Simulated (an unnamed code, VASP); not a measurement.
# PtSe2: VASP beside the unnamed code, part 2 of 2

Aim: how closely do two programs agree when they are given the same cell, functional and k mesh? The cell is taken from a series of runs on this material, whose earlier steps may have relaxed, scaled, displaced or heated it; both programs get it as it stands.

VASP 6.6.1 and the unnamed code.

So far: The structure; VASP: zone-centre phonons, PBE.

## 3. The unnamed code: zone-centre phonons, PBE

Level of this step: the unnamed code beside VASP: Kohn-Sham DFT, plane waves, PBE (unnamed code).

The unnamed code runs on its PAW soft_1 files.

The same cell, functional, mesh and smearing now go to the unnamed code, which takes its cutoff from its data sets.

input.yaml

```yaml
crystal:
  lattice:
    - [3.7083653215, 0.0, 0.0]
    - [-1.8541826607, 3.1485672303, 0.0]
    - [0.0, 0.0, 30.46]
  atoms:
    - { symbol: Pt, position: [0.3296133982, 0.6592267964, 0.3282994091] }
    - { symbol: Se, position: [0.6685266342, 0.3370532685, 0.3759417254] }
    - { symbol: Se, position: [0.6685266342, 0.3370532685, 0.2806570928] }
  periodic: [true, true, false]
kpoints:
  mp_grid: { grid: [15, 15, 1] }
hamiltonian:
  xc: pbe
  pseudopotentials: { kind: paw, paw: { folder: soft_1 } }
scf:
  occupations: { method: methfessel_paxton, width: 0.2 }
output:
  eigenvalues: true
phonons:
  method: dfpt
```

Started as:

```sh
> dft run input.yaml --threads 4 --pin off --max-ram 16384MiB --backend cpu --events-out ev --progress --plain --runs-dir out
```

Numbers of over 12 decimals in the logs are rounded to 6 here.

Output:

```text
Warning: crystal.symmetry: narrowed to the stabiliser of the run's FFT grids — unitary ops 4 → 2. A phonons.method: dfpt run fills in the rows of the dynamical matrix that it does not solve by its symmetry operations, which is exact only for operations that map its FFT grids onto themselves: filled in by any other, the frequencies could depend on the order in which like atoms are typed, or, by more than the grids' own error, on where the crystal sits among the grids' points. Excluded: 2 operations. The run can therefore solve more perturbations, solve them on more k-points, or both, and cost more. [rest of the remark cut]
Engine: dft, aarch64-unknown-linux-gnu
Pseudopotentials: kind: paw
Pseudopotential: Pt, paw, valence charge 18, recommended cutoff 420 eV (normal), soft_1/Pt.paw
Pseudopotential: Se, paw, valence charge 16, recommended cutoff 420 eV (normal), soft_1/Se.paw
Functional definition: PBE
  parameter kappa = 0.804
  parameter beta = 0.066725
  exchange = pbe_x(kappa = kappa, mu = beta*pi^2/3)
  correlation = pbe_c(beta = beta)
Crystal: 3 atoms, lattice volume = 355.652 Å³
Basis set: ecut = 420 eV, 6921 PW (Γ), exchange–correlation on 50×50×432 points (8 copies of the dense FFT grid, shifted against one another)
Bands: 30, of which v1, the nominal top of the filled ones, is band 25 counted from 1 (24 counted from 0)
Symmetry: 4 space group operations
k-points: 64 of 225 (irreducible under 2 space group operations, time reversal used)
Non-local potential: Pt, projectors of the file, l = 0: 3, l = 1: 2, l = 2: 2, l = 3: 1
Non-local potential: Se, projectors of the file, l = 0: 2, l = 1: 2, l = 2: 3, l = 3: 1
PAW form: soft (Blöchl's): semilocal exchange-correlation on the pseudo side does not see the compensation charge
PAW one-centre angular grid: Pt, 590 points (default); XC on 64 Gauss nodes
PAW one-centre angular grid: Se, 590 points (default); XC on 64 Gauss nodes
Initial density: superposition of atomic densities (neutral atoms: chi_scale 0, normalization atom)
Initial wavefunctions: pseudopotential atomic-orbital guess
Functional: x = pbe(κ = 0.804, μ = 0.219515), c = pbe(β = 0.066725)
SCF iter   1: F=—  HF=-23463.235202 eV  |F-HF|=—  |Δ(HF+E_count)|=         —  Δρ=2.79e-2  dr2=3.01e0  ethr=3.10e-3  ⟨swp⟩=11.5  Hψ=10994  notcnv=0
preconditioner: auto → LDOS  [metal: Δε(μ)=0.013 eV  Ē_g=8.789 eV  σ=0.200 eV  W_gap=0.05  n_scr=22 (ndim 8)  ℏωp=9.2 eV  f_vac=0.781  D(μ)=2.47/eV (n_scr^D=10)  β→1.0]
SCF iter   2: F=—  HF=-23462.778540 eV  |F-HF|=—  |Δ(HF+E_count)|=   4.57e-1  S|Δr|=    0.00e0  Δρ=8.03e-3  dr2=2.50e-1  ethr=3.10e-3  ⟨swp⟩=3.0  Hψ=5044  notcnv=0
SCF iter   3: F=—  HF=-23462.720082 eV  |F-HF|=—  |Δ(HF+E_count)|=   5.85e-2  S|Δr|=    0.00e0  Δρ=3.54e-3  dr2=5.90e-2  ethr=5.00e-4  ⟨swp⟩=3.0  Hψ=4480  notcnv=0
SCF iter   4: F=—  HF=-23462.703251 eV  |F-HF|=—  |Δ(HF+E_count)|=   1.68e-2  S|Δr|=    0.00e0  Δρ=1.33e-3  dr2=7.32e-3  ethr=1.18e-4  ⟨swp⟩=4.0  Hψ=5196  notcnv=0
SCF iter   5: F=—  HF=-23462.701817 eV  |F-HF|=—  |Δ(HF+E_count)|=   1.43e-3  S|Δr|=    0.00e0  Δρ=2.31e-4  dr2=2.20e-4  ethr=1.46e-5  ⟨swp⟩=2.6  Hψ=3207  notcnv=0
SCF iter   6: F=—  HF=-23462.701838 eV  |F-HF|=—  |Δ(HF+E_count)|=   2.09e-5  S|Δr|=    0.00e0  Δρ=5.07e-5  dr2=1.35e-5  ethr=4.39e-7  ⟨swp⟩=3.0  Hψ=3674  notcnv=0
SCF iter   7: F=—  HF=-23462.701841 eV  |F-HF|=—  |Δ(HF+E_count)|=   3.21e-6  S|Δr|=    0.00e0  Δρ=6.28e-6  dr2=1.53e-7  ethr=2.70e-8  ⟨swp⟩=3.3  Hψ=3699  notcnv=0
SCF iter   8: F=—  HF=-23462.701939 eV  |F-HF|=—  |Δ(HF+E_count)|=   9.85e-5  S|Δr|=    0.00e0  Δρ=1.39e-6  dr2=8.83e-9  ethr=3.07e-10  ⟨swp⟩=3.9  Hψ=4727  notcnv=0
SCF iter   9: F=—  HF=-23462.701939 eV  |F-HF|=—  |Δ(HF+E_count)|=   2.77e-8  S|Δr|=    0.00e0  Δρ=4.04e-7  dr2=6.76e-10  ethr=1.77e-11  ⟨swp⟩=3.2  Hψ=4201  notcnv=0
SCF iter  10: F=—  HF=-23462.701939 eV  |F-HF|=—  |Δ(HF+E_count)|=   1.19e-8  S|Δr|=    0.00e0  Δρ=1.11e-7  dr2=6.25e-11  ethr=1.35e-12  ⟨swp⟩=3.2  Hψ=3574  notcnv=0
SCF iter  11: F=-23462.701939 eV  HF=-23462.701939 eV  |F-HF|=1.02e-10  |Δ(HF+E_count)|=  4.47e-10  S|Δr|=    0.00e0  Δρ=4.43e-8  dr2=8.39e-12  ethr=1.00e-12  ⟨swp⟩=15.3  Hψ=14144  notcnv=0
SCF 1 converged in 11 iterations: F = -23462.701939 eV  dr2 = 8.39e-12
  greatest PAW one-centre occupation: 1.000 electrons in one spin orbital (limit 2), on the Pt atom at site 0 (counted from 0), in its partial waves of l = 0
DFPT response loops at Γ: preconditioner auto → none (partly filled bands, converged f_vac=0.783); β = 0.50; Broyden in place of MSR1
SCF converged after 11 iterations
Stability not checked: this state was not tested for a lower state beside it, because cold or Methfessel-Paxton smearing, or corrected tetrahedra, fill the levels in a way that the test cannot read (fill_not_monotonic; see scf.lower_state_search)
Free energy (F): -23462.701939 eV
Harris-Foulkes:  -23462.701939 eV  (|F-HF|=1.02e-10)
Internal energy: -23462.700032 eV  (E = F + TS)
E sigma→0 (E₀):  -23462.701462 eV
Entropy (-TS):   -0.001908 eV (-0.636 meV/atom)
Fermi energy:    -4.691048 eV
Step filling:    the computed levels leave a gap of 0.0173 eV = 0.1 smearing widths at the electron count; against every level under it full and every level over it empty, smearing changes F+E_penalty+E_count by -1.356 meV and its σ→0 estimate by -0.879 meV
--- Per-component energies (eV) ---
  E_band       = -1842.862655
  E_kinetic    = 814.792152
  E_local      = -126836.212361  (includes V_loc(G=0)·N_el)
  E_nonlocal   = -502.826539
  E_hartree    = 62913.418822
  E_xc         = -400.354098
  E_vxc        = -449.205189  (∫ρ·V_xc dr)
  E_paw        = -13745.258717  (= ΣΔE_a)
  E_vpaw       = -696.248793  (= ΣTr[D̂ρ^β])
  E_aug_tail   = 0.000385  (compensation charges beyond the density's cutoff)
  E_ewald      = 54293.740323
  E_smearing   = -0.001908  (= −TS)
  E_closure    = -0.000000  (closes the sum)
  Σ components = -23462.701939   (vs F -23462.701939, Δ=0.00e0)
--- Band table (eV; the first three rows and the last of 64) ---
  k-point 0: bands = [... 21 lower, -7.1415, -6.0521, -4.2202, -4.1096, -4.0489, -3.8513, -2.2097, -0.4209, ... 1 higher]
  k-point 1: bands = [... 21 lower, -7.1896, -5.9966, -4.4055, -4.1493, -4.1002, -4.0677, -1.8960 (-1.8960°), -0.3543, ... 1 higher]
  k-point 2: bands = [... 21 lower, -7.3336, -5.9066, -4.7679, -4.5662, -4.4222, -3.9551, -1.2791 (-1.2791°), -0.1616, ... 1 higher]
  k-point 63: bands = [... 21 lower, -8.1017, -7.1284, -6.9915, -5.5850, -4.3800, -3.4682, -0.3579, 1.4087, ... 1 higher]
  ° read free of the cell's end (the report's vacuum.weakly_bound_levels)
--- Phonons (Γ-DFPT): 9 representative perturbations + reference, on 64 of 225 k-points (Σ response iterations 49) ---
  ASR residual: 7.551e-5 → 0.000e0 eV/Å²; symmetrization residual: 2.265e-5 eV/Å²
  The last average, over the group as it would stand without the narrowing to the FFT grids, took up to 1.820e-5 eV/Å² of the zone centre's force constants
  ASR residual per site (eV/Å²): 7.55e-5 2.26e-5 2.26e-5
  Γ frequencies (cm⁻¹): 0.00 0.00 0.00 97.58 101.38 102.57 104.37 126.40 190.70
  non-analytic LO–TO correction: not included (Born effective charges unavailable; polar crystals: no LO–TO splitting at Γ)
```

Wall time 4.9 min (4 threads of Arm Neoverse V1, shared host); peak memory 2.3 GiB.

## 4. Side by side

Known differences besides the potentials themselves: the unnamed code cuts the interaction across the vacuum, VASP repeats the sheet with a dipole correction (LDIPOL); the data sets hold 50 valence electrons in the unnamed code (on its PAW soft_1 files) and 22 in VASP; the cutoff is 420 eV in the unnamed code and 500 eV in VASP. Total energies have different zeros and are not compared.

Compared:

| quantity | unnamed code | VASP | difference |
| --- | --- | --- | --- |
| frequency 1 of the sorted lists (cm⁻¹) | 0.0 | -19.7 | +19.7 |

That frequency is where the two lists differ most. Here are all the zone-centre modes by rising frequency (cm⁻¹; imaginary ones negative). Three are rigid translations and should lie at zero:

| program | modes |
| --- | --- |
| unnamed code | 0.0, 0.0, 0.0, 97.6, 101.4, 102.6, 104.4, 126.4, 190.7 |
| VASP | -19.7, 0.0, 0.0, 99.3, 102.9, 104.6, 105.5, 137.6, 191.7 |

Not compared: the zone-centre modes one by one (VASP has an acoustic mode far from zero). Where the cell holds vacuum, a pressure given here is an average over it and none of the material.

## 5. Results

```yaml
difference_in_frequency_1_of_the_sorted_lists_zone_centre_phonons_pbe: 20 cm⁻¹
```

**Reading.** The difference in frequency 1 of the sorted lists is 20 cm⁻¹ (zone-centre phonons, PBE). The data sets hold unlike numbers of valence electrons (50 in the unnamed code and 22 in VASP), so part of the differences may come from the potentials. What causes the difference of the zone-centre phonons, PBE pair stays open here. VASP runs on this material, other cells and data sets included, that failed, so that no pair exists: zone-centre phonons, PBE (timeout). Such differences can come from data sets, numerical settings and the points named under the comparisons, not from the functional's error against experiment.

## Going back: the dipole correction in a response run

The run discussed here is shown in an earlier part, not in this one.

The input of VASP's phonon run of PtSe2 at PBE with ENCUT = 500 combines linear response (IBRION = 8) with the dipole correction (LDIPOL). VASP doesn't warn of that, but in this version the combination can spoil the modes that move atoms along the normal. The modes show it: a free slab can be moved in any direction at no cost, so three of them must be zero, yet only two lie within 10 cm⁻¹ of zero.

The rerun leaves the dipole correction out. Changes to INCAR:

```diff
-LDIPOL = .TRUE.
-IDIPOL = 3
-DIPOL = 0.5 0.5 0.328
-LVHAR = .TRUE.
-KPAR = 2
+KPAR = 8
```

KPAR shares the k points among the ranks. The runs side by side:

| run | LDIPOL |
| --- | --- |
| first run | on |
| rerun | off |
| finite displacements | on |

The modes in cm⁻¹, with imaginary ones negative and each column sorted, so that a row need not be the same vibration throughout:

| no. | first run | rerun | finite displacements | unnamed code, unchanged |
| --- | --- | --- | --- | --- |
| 1 | -19.7 | -0.1 | -0.2 | 0.0 |
| 2 | 0.0 | 0.0 | -0.1 | 0.0 |
| 3 | 0.0 | 0.0 | 0.0 | 0.0 |
| 4 | 99.3 | 98.6 | 98.2 | 97.6 |
| 5 | 102.9 | 102.9 | 103.1 | 101.4 |
| 6 | 104.6 | 104.6 | 103.3 | 102.6 |
| 7 | 105.5 | 105.5 | 105.5 | 104.4 |
| 8 | 137.6 | 132.7 | 126.7 | 126.4 |
| 9 | 191.7 | 191.3 | 191.3 | 190.7 |

Finite displacements (IBRION = 6) are an independent check, and do work with the dipole correction. Row by row, the rerun and that check differ most at no. 8 (132.7 against 126.7 cm⁻¹). Where the two methods differ, the frequency stays in doubt. The first run was on 2 MPI ranks of Intel Xeon Platinum 8488C (Sapphire Rapids), shared host. The new runs used another build of VASP 6.6.1, on 8 MPI ranks of AMD EPYC (Zen 3) in a virtual machine, shared host.

Row by row, the first run and the rerun differ most at no. 1 (-19.7 against -0.1 cm⁻¹). Row by row, the rerun and the unnamed code differ most at no. 8 (132.7 against 126.4 cm⁻¹). The new values replace the first ones. The other numbers above are still those of the first settings.

[Lines on the potential files, build, host, timing and source positions are cut from VASP's logs without a mark.]

[Logs are printed without paths, hosts, clocks, repeated set-up lines and the standing remarks that a program may print on its own settings, such as how far it seeks lower states.]

[Hosts, paths, dates, database ids (printed as entryN), source tags and the programs' standing remarks are cut or masked in the printed files.]

[VASP runs that did not converge can be left out without a line of their own.]
